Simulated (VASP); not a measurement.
# MoH3: structure and properties in VASP, part 4 of 5 (continued)

What structure does MoH3 take at this level, and what are its properties? The cell is generated by rule, not measured, and may not be a known phase. The atoms of the start are displaced at random from the sites of a P-3m1 cell.

VASP 6.6.1; PBEsol with D4; plane waves and PAW (H, Mo_sv); invented cell.

Still holding for the runs below: This run has no spin polarisation. Its electron count is odd, so without a moment it is a metal by construction.

So far. Step 6 (Density of states (PBEsol + D4)): The finer mesh and the other smearing move the Fermi level by +0.01 eV from the 11×11×7 run, a small shift, which tests the Fermi level alone. Of the states within 0.3 eV of the Fermi level, the largest shares in the PAW spheres are Mo d 81 %. The rest lies in smaller channels or between the spheres. Step 7 (Volume scan with PBEsol + D4): The pressure here is 13.96 GPa.

## Step 9: Volume scan with PBEsol + D4 (run 3)

INCAR is that of step 8.

POSCAR reads:

```
MoH3
1.0
    2.8429144558      0.0000000000      0.0000000000
   -1.4214572279      2.4620361361      0.0000000000
    0.0000000000      0.0000000000      3.6849417496
H Mo
3 1
Direct
    0.6666666670      0.3333333330      0.7395380010
    0.3333333330      0.6666666670      0.2604619990
    0.0000000000      0.0000000000      0.0000000000
    0.0000000000      0.0000000000      0.5000000000
```

KPOINTS is that of step 8.

Run with:

```
mpirun -np 2 vasp_std
```

What it wrote:

```text
[... set-up lines as in an earlier step ...]
 entering main loop
       N       E                     dE             d eps       ncg     rms          rms(c)
DAV:   1     0.922953901906E+02    0.92295E+02   -0.86079E+03  2680   0.926E+02
DAV:   2    -0.211586340375E+02   -0.11345E+03   -0.11054E+03  3178   0.301E+02
DAV:   3    -0.227441219151E+02   -0.15855E+01   -0.15778E+01  3004   0.362E+01
DAV:   4    -0.227489414521E+02   -0.48195E-02   -0.48192E-02  3142   0.226E+00
[...]
DAV:  10    -0.211599974825E+02   -0.16674E-04   -0.14805E-04  3064   0.117E-01    0.265E-02
DAV:  11    -0.211599963387E+02    0.11438E-05   -0.97204E-06  2782   0.212E-02    0.127E-02
DAV:  12    -0.211599968951E+02   -0.55642E-06   -0.14605E-06  2494   0.120E-02
   1 F= -.21725272E+02 E0= -.21721417E+02  d E =-.770973E-02
```

It took 9.8 s on 2 MPI ranks; peak memory 0.23 GiB; 19 s of CPU time.

OUTCAR, selected parts (step 9):

```text
  Edisp (eV):   -0.56528

  Total       0.74183     0.74183     0.55611     0.00000     0.00000     0.00000
  in kB      46.08139    46.08139    34.54456     0.00000     0.00000     0.00000
  external pressure =       42.24 kB  Pullay stress =        0.00 kB

 POSITION                                       TOTAL-FORCE (eV/Angst)
 -----------------------------------------------------------------------------------
      1.42146      0.82068      2.72515        -0.000000     -0.000000      0.089866
     -0.00000      1.64136      0.95979         0.000000      0.000000     -0.089866
      0.00000      0.00000      0.00000        -0.000000      0.000000      0.000000
      0.00000      0.00000      1.84247        -0.000000      0.000000      0.000000
 -----------------------------------------------------------------------------------
    total drift:                               -0.000000     -0.000000      0.000000

  FREE ENERGIE OF THE ION-ELECTRON SYSTEM (eV)
  ---------------------------------------------------
  free  energy   TOTEN  =       -21.7252721821 eV

  energy  without entropy=      -21.7175624560  energy(sigma->0) =      -21.72141732

[... 1 part as in an earlier step ...]

[... 2 further parts left out ...]
[key lines of the parts left out:]
E-fermi :   7.7587
```

The pressure falls from 8.88 to 4.22 GPa.

The run ends at a pressure of 4.22 GPa, with forces up to 0.090 eV/Å.

## Step 10: Volume scan with PBEsol + D4 (run 4)

INCAR is that of step 9.

POSCAR reads:

```
MoH3
1.0
    2.8621239200      0.0000000000      0.0000000000
   -1.4310619600      2.4786720200      0.0000000000
    0.0000000000      0.0000000000      3.7098407600
H Mo
3 1
Direct
    0.6666666670      0.3333333330      0.7395380010
    0.3333333330      0.6666666670      0.2604619990
    0.0000000000      0.0000000000      0.0000000000
    0.0000000000      0.0000000000      0.5000000000
```

KPOINTS is that of step 9.

Run with:

```
mpirun -np 2 vasp_std
```

What it wrote:

```text
[... set-up lines as in an earlier step ...]
 entering main loop
       N       E                     dE             d eps       ncg     rms          rms(c)
DAV:   1     0.901827622019E+02    0.90183E+02   -0.86470E+03  2724   0.922E+02
DAV:   2    -0.212611821367E+02   -0.11144E+03   -0.10838E+03  3166   0.298E+02
DAV:   3    -0.227878885938E+02   -0.15267E+01   -0.15212E+01  2998   0.354E+01
DAV:   4    -0.227926647418E+02   -0.47761E-02   -0.47760E-02  3160   0.223E+00
[...]
DAV:  10    -0.211832309747E+02   -0.17739E-04   -0.15211E-04  3088   0.119E-01    0.257E-02
DAV:  11    -0.211832297208E+02    0.12539E-05   -0.10165E-05  2776   0.216E-02    0.130E-02
DAV:  12    -0.211832302984E+02   -0.57767E-06   -0.15471E-06  2664   0.122E-02
   1 F= -.21737100E+02 E0= -.21733080E+02  d E =-.803910E-02
```

Run time: 9.8 s. Hardware: 2 MPI ranks; peak memory 0.22 GiB; 18 s of CPU time.

Parts of OUTCAR (step 10):

```text
  Edisp (eV):   -0.55387

 POSITION                                       TOTAL-FORCE (eV/Angst)
 -----------------------------------------------------------------------------------
      1.43106      0.82622      2.74357         0.000000     -0.000000     -0.000283
     -0.00000      1.65245      0.96627        -0.000000      0.000000      0.000283
      0.00000      0.00000      0.00000        -0.000000      0.000000      0.000000
      0.00000      0.00000      1.85492        -0.000000      0.000000      0.000000
 -----------------------------------------------------------------------------------
    total drift:                               -0.000000     -0.000000      0.000000

  FREE ENERGIE OF THE ION-ELECTRON SYSTEM (eV)
  ---------------------------------------------------
  free  energy   TOTEN  =       -21.7370996427 eV

  energy  without entropy=      -21.7290605410  energy(sigma->0) =      -21.73308009

[... 3 parts as in an earlier step ...]

[... 1 further part left out ...]
[key lines of the parts left out:]
E-fermi :   7.5158
```

The pressure falls from 4.22 to 0.01 GPa.

The run ends at a pressure of 0.01 GPa, with forces up to 2.8e-4 eV/Å.

## Step 11: Volume scan with PBEsol + D4 (run 5)

INCAR is that of step 10.

POSCAR reads:

```
MoH3
1.0
    2.8810789354      0.0000000000      0.0000000000
   -1.4405394677      2.4950875449      0.0000000000
    0.0000000000      0.0000000000      3.7344099579
H Mo
3 1
Direct
    0.6666666670      0.3333333330      0.7395380010
    0.3333333330      0.6666666670      0.2604619990
    0.0000000000      0.0000000000      0.0000000000
    0.0000000000      0.0000000000      0.5000000000
```

KPOINTS is that of step 10.

Run with:

```
mpirun -np 2 vasp_std
```

What it wrote:

```text
[... set-up lines as in an earlier step ...]
 entering main loop
       N       E                     dE             d eps       ncg     rms          rms(c)
DAV:   1     0.904845601570E+02    0.90485E+02   -0.86481E+03  2702   0.923E+02
DAV:   2    -0.211808385543E+02   -0.11167E+03   -0.10857E+03  3202   0.296E+02
DAV:   3    -0.228171187449E+02   -0.16363E+01   -0.16305E+01  3052   0.361E+01
DAV:   4    -0.228222510796E+02   -0.51323E-02   -0.51322E-02  3064   0.229E+00
[...]
DAV:  10    -0.211926024227E+02   -0.18708E-04   -0.15634E-04  3088   0.120E-01    0.248E-02
DAV:  11    -0.211926010513E+02    0.13714E-05   -0.10660E-05  2764   0.220E-02    0.132E-02
DAV:  12    -0.211926016385E+02   -0.58717E-06   -0.16417E-06  2774   0.124E-02
   1 F= -.21735608E+02 E0= -.21731425E+02  d E =-.836657E-02
```

It took 9.6 s on 2 MPI ranks; peak memory 0.23 GiB; 18 s of CPU time.

OUTCAR, selected parts (step 11):

```text
  Edisp (eV):   -0.54301

  Total      -0.67931    -0.67931    -0.55308     0.00000     0.00000     0.00000
  in kB     -40.54274   -40.54274   -33.00928     0.00000     0.00000     0.00000
  external pressure =      -38.03 kB  Pullay stress =        0.00 kB

 POSITION                                       TOTAL-FORCE (eV/Angst)
 -----------------------------------------------------------------------------------
      1.44054      0.83170      2.76174         0.000000      0.000000     -0.084849
     -0.00000      1.66339      0.97267        -0.000000     -0.000000      0.084849
      0.00000      0.00000      0.00000        -0.000000      0.000000      0.000000
      0.00000      0.00000      1.86720        -0.000000      0.000000      0.000000
 -----------------------------------------------------------------------------------
    total drift:                               -0.000000     -0.000000      0.000000

  FREE ENERGIE OF THE ION-ELECTRON SYSTEM (eV)
  ---------------------------------------------------
  free  energy   TOTEN  =       -21.7356080120 eV

  energy  without entropy=      -21.7272414417  energy(sigma->0) =      -21.73142473

[... 1 part as in an earlier step ...]

[... 2 further parts left out ...]
[key lines of the parts left out:]
E-fermi :   7.2815
```

The pressure falls from 0.01 to -3.80 GPa.

The run ends at a pressure of -3.80 GPa, with forces up to 0.085 eV/Å.

## Step 12: Volume scan with PBEsol + D4 (run 6)

INCAR is that of step 11.

POSCAR reads:

```
MoH3
1.0
    2.8997877644      0.0000000000      0.0000000000
   -1.4498938822      2.5112898660      0.0000000000
    0.0000000000      0.0000000000      3.7586600527
H Mo
3 1
Direct
    0.6666666670      0.3333333330      0.7395380010
    0.3333333330      0.6666666670      0.2604619990
    0.0000000000      0.0000000000      0.0000000000
    0.0000000000      0.0000000000      0.5000000000
```

KPOINTS is that of step 11.

Run with:

```
mpirun -np 2 vasp_std
```

What it wrote:

```text
[... set-up lines as in an earlier step ...]
 entering main loop
       N       E                     dE             d eps       ncg     rms          rms(c)
DAV:   1     0.913040709427E+02    0.91304E+02   -0.86628E+03  2728   0.922E+02
DAV:   2    -0.212429971771E+02   -0.11255E+03   -0.10923E+03  3166   0.295E+02
DAV:   3    -0.228339633948E+02   -0.15910E+01   -0.15848E+01  3034   0.360E+01
DAV:   4    -0.228392408643E+02   -0.52775E-02   -0.52773E-02  3100   0.230E+00
[...]
DAV:  10    -0.211896387187E+02   -0.19608E-04   -0.16048E-04  3076   0.121E-01    0.240E-02
DAV:  11    -0.211896372174E+02    0.15013E-05   -0.11170E-05  2764   0.226E-02    0.134E-02
DAV:  12    -0.211896378103E+02   -0.59286E-06   -0.17387E-06  2820   0.127E-02
   1 F= -.21722259E+02 E0= -.21717914E+02  d E =-.868975E-02
```

Elapsed: 10 s, on 2 MPI ranks; peak memory 0.23 GiB; 20 s of CPU time.

OUTCAR, selected parts (step 12):

```text
  Edisp (eV):   -0.53262

  Total      -1.32556    -1.32556    -1.06346    -0.00000     0.00000     0.00000
  in kB     -77.59145   -77.59145   -62.24925    -0.00000     0.00000     0.00000
  external pressure =      -72.48 kB  Pullay stress =        0.00 kB

 POSITION                                       TOTAL-FORCE (eV/Angst)
 -----------------------------------------------------------------------------------
      1.44989      0.83710      2.77967         0.000000      0.000000     -0.164081
     -0.00000      1.67419      0.97899        -0.000000     -0.000000      0.164081
      0.00000      0.00000      0.00000         0.000000      0.000000      0.000000
      0.00000      0.00000      1.87933         0.000000      0.000000      0.000000
 -----------------------------------------------------------------------------------
    total drift:                               -0.000000     -0.000000      0.000000

  FREE ENERGIE OF THE ION-ELECTRON SYSTEM (eV)
  ---------------------------------------------------
  free  energy   TOTEN  =       -21.7222588996 eV

  energy  without entropy=      -21.7135691517  energy(sigma->0) =      -21.71791403

[... 1 part as in an earlier step ...]

[... 2 further parts left out ...]
[key lines of the parts left out:]
E-fermi :   7.0555
```

The pressure falls from -3.80 to -7.25 GPa.

The run ends at a pressure of -7.25 GPa, with forces up to 0.16 eV/Å.

## Step 13: Volume scan with PBEsol + D4 (run 7)

A prediction first. A parabola through the 6 pressures of evenly scaled cells so far, P = 0.01 -200.8 t +401 t² GPa with t = ln(V/V₁) and V₁ the volume at scale 1, gives -10.33 GPa at t = +0.0583.

INCAR is that of step 12.

POSCAR reads:

```
MoH3
1.0
    2.9182582482      0.0000000000      0.0000000000
   -1.4591291241      2.5272857742      0.0000000000
    0.0000000000      0.0000000000      3.7826012080
H Mo
3 1
Direct
    0.6666666670      0.3333333330      0.7395380010
    0.3333333330      0.6666666670      0.2604619990
    0.0000000000      0.0000000000      0.0000000000
    0.0000000000      0.0000000000      0.5000000000
```

KPOINTS is that of step 12.

Run with:

```
mpirun -np 2 vasp_std
```

What it wrote:

```text
[... set-up lines as in an earlier step ...]
 entering main loop
       N       E                     dE             d eps       ncg     rms          rms(c)
DAV:   1     0.913801868245E+02    0.91380E+02   -0.86553E+03  2704   0.921E+02
DAV:   2    -0.212794278398E+02   -0.11266E+03   -0.10956E+03  3244   0.295E+02
DAV:   3    -0.228393707588E+02   -0.15599E+01   -0.15458E+01  2986   0.355E+01
DAV:   4    -0.228444000559E+02   -0.50293E-02   -0.50291E-02  3160   0.228E+00
[...]
DAV:  10    -0.211751269321E+02   -0.20478E-04   -0.16377E-04  3082   0.122E-01    0.232E-02
DAV:  11    -0.211751253329E+02    0.15991E-05   -0.11604E-05  2770   0.230E-02    0.134E-02
DAV:  12    -0.211751259293E+02   -0.59633E-06   -0.18348E-06  2882   0.129E-02
   1 F= -.21697820E+02 E0= -.21693314E+02  d E =-.901083E-02
```

Run time: 10 s. Hardware: 2 MPI ranks; peak memory 0.22 GiB; 20 s of CPU time.

From OUTCAR (step 13):

```text
  Edisp (eV):   -0.52269

  Total      -1.93377    -1.93377    -1.54718     0.00000     0.00000     0.00000
  in kB    -111.05743  -111.05743   -88.85500     0.00000     0.00000     0.00000
  external pressure =     -103.66 kB  Pullay stress =        0.00 kB

 POSITION                                       TOTAL-FORCE (eV/Angst)
 -----------------------------------------------------------------------------------
      1.45913      0.84243      2.79738        -0.000000     -0.000000     -0.238484
     -0.00000      1.68486      0.98522         0.000000      0.000000      0.238484
      0.00000      0.00000      0.00000        -0.000000      0.000000      0.000000
      0.00000      0.00000      1.89130        -0.000000      0.000000      0.000000
 -----------------------------------------------------------------------------------
    total drift:                               -0.000000     -0.000000      0.000000

  FREE ENERGIE OF THE ION-ELECTRON SYSTEM (eV)
  ---------------------------------------------------
  free  energy   TOTEN  =       -21.6978196047 eV

  energy  without entropy=      -21.6888087772  energy(sigma->0) =      -21.69331419

[... 1 part as in an earlier step ...]

[... 2 further parts left out ...]
[key lines of the parts left out:]
E-fermi :   6.8371
```

The pressure falls from -7.25 to -10.37 GPa. The parabola predicted -10.33 GPa, +0.04 GPa off.

## Step 14: The series together

Times are for 2 MPI ranks of AMD EPYC 7R43, shared host. Results by setting:

```
no.  volume scale  energy above the lowest point (meV/atom)  pressure (GPa)   time  memory (GiB)
  1          0.94                                        20           13.96  8.8 s          0.21
  2          0.96                                      9.41           8.882    9 s          0.22
  3          0.98                                      2.92           4.224  9.8 s          0.23
  4             1                                         0        0.009972  9.8 s          0.22
  5          1.02                                      0.41          -3.803  9.6 s          0.23
  6          1.04                                      3.79          -7.248   10 s          0.23
  7          1.06                                      9.94          -10.37   10 s          0.22
```

## Step 15: Fit for PBEsol + D4

This step: Birch-Murnaghan fit, PBEsol with D4; plane waves and PAW; invented cell (VASP 6.6.1).

Derived from the runs above.

Numbers from this step:

```
pressure derivative of the bulk modulus : 3.911
r.m.s. error of the fit                 : 1.54e-5 eV/atom
minimum inside the sampled range        : yes
bulk modulus                            : 195.3 GPa
equilibrium volume of the fit           : 6.628 Å³/atom
```

The energy above the fitted minimum by volume:

```
volume (Å³/atom)  energy above the fitted minimum (eV/atom)
           6.185                                     0.0202
           6.316                                    0.00963
           6.448                                    0.00313
           6.580                                     2.2e-4
           6.711                                     6.3e-4
           6.843                                    0.00401
           6.974                                     0.0102
```

The fitted volume lies +0.74 % from the relaxed one. At a finite cutoff and mesh the minimum of the energy and the zero of the stress don't quite coincide, and the relaxation stops at a threshold. The atoms bear forces along the scan, since they were held; freeing them would lower the modulus.

## Rerun: too low a cutoff for the pressure

This study has ENCUT = 400 eV for its scan of the volume. The stress converges more slowly with the cutoff than energy differences do. VASP takes it at a fixed set of plane waves, and what an incomplete set leaves out, the Pulay stress, makes the pressure too low and a relaxed cell too small. VASP doesn't warn of that. The scan shows it: its pressures should equal -dE/dV of its own energies, but lie 1.5 GPa below on average.

The scan's 7 single points are repeated at higher cutoffs. Changes from the first run's INCAR to the rerun's:

```diff
-ENCUT = 400
+ENCUT = 880
```

The runs side by side (E is the free energy, in a Birch-Murnaghan fit):

| run | ENCUT (eV) | pressure less -dE/dV (GPa) | volume at zero pressure (Å³/atom) | volume at the energy's minimum (Å³/atom) | wall time |
| --- | --- | --- | --- | --- | --- |
| first runs | 400 | -1.48 | 6.580 | 6.630 | 68 s on 2 ranks, 7 runs |
| the same again | 400 | -1.48 | 6.580 | 6.630 | 94 s on 2 ranks, 7 runs |
| test | 520 | -0.26 | 6.620 | 6.628 | 2.6 min on 2 ranks, 7 runs |
| test | 680 | -0.07 | 6.626 | 6.628 | 2.3 min on 2 ranks, 7 runs |
| rerun | 880 | -0.03 | 6.627 | 6.628 | 3.4 min on 2 ranks, 7 runs |

The last two rows agree within 0.001 Å³/atom and 0.04 GPa, so the tabulated values have converged to about that. From 880 eV on, VASP warns "PSMAXN for non-local potential too small": the cutoff passes the end of the projectors' tables, which is a reason not to raise it further than needed. The first runs were on 2 MPI ranks of AMD EPYC 7R43 (Zen 3), shared host. The later ones used another build of VASP 6.6.1, on AMD EPYC (Zen 3 and Zen 4) in virtual machines on shared hosts, so their times compare only roughly.

At the higher cutoff the two pressures agree within 0.04 GPa on average. The volume at zero pressure goes from 6.580 to 6.627 Å³/atom, while the volume at the energy's minimum goes from 6.630 to 6.628 Å³/atom. So pressures above at the first cutoff are too low by about 1.4 GPa, and a cell relaxed on them is too small by about 0.7 % in volume. The properties computed on that cell weren't redone in this section.

(Continued in part 5 of 5.)

[Lines on the potential files, build, host, timing and source positions are cut from VASP's logs without a mark.]

[Logs are printed without paths, hosts, clocks, repeated set-up lines and the standing remarks that a program may print on its own settings, such as how far it seeks lower states.]

[Hosts, paths, dates, database ids (printed as entryN), source tags and the programs' standing remarks are cut or masked in the printed files.]
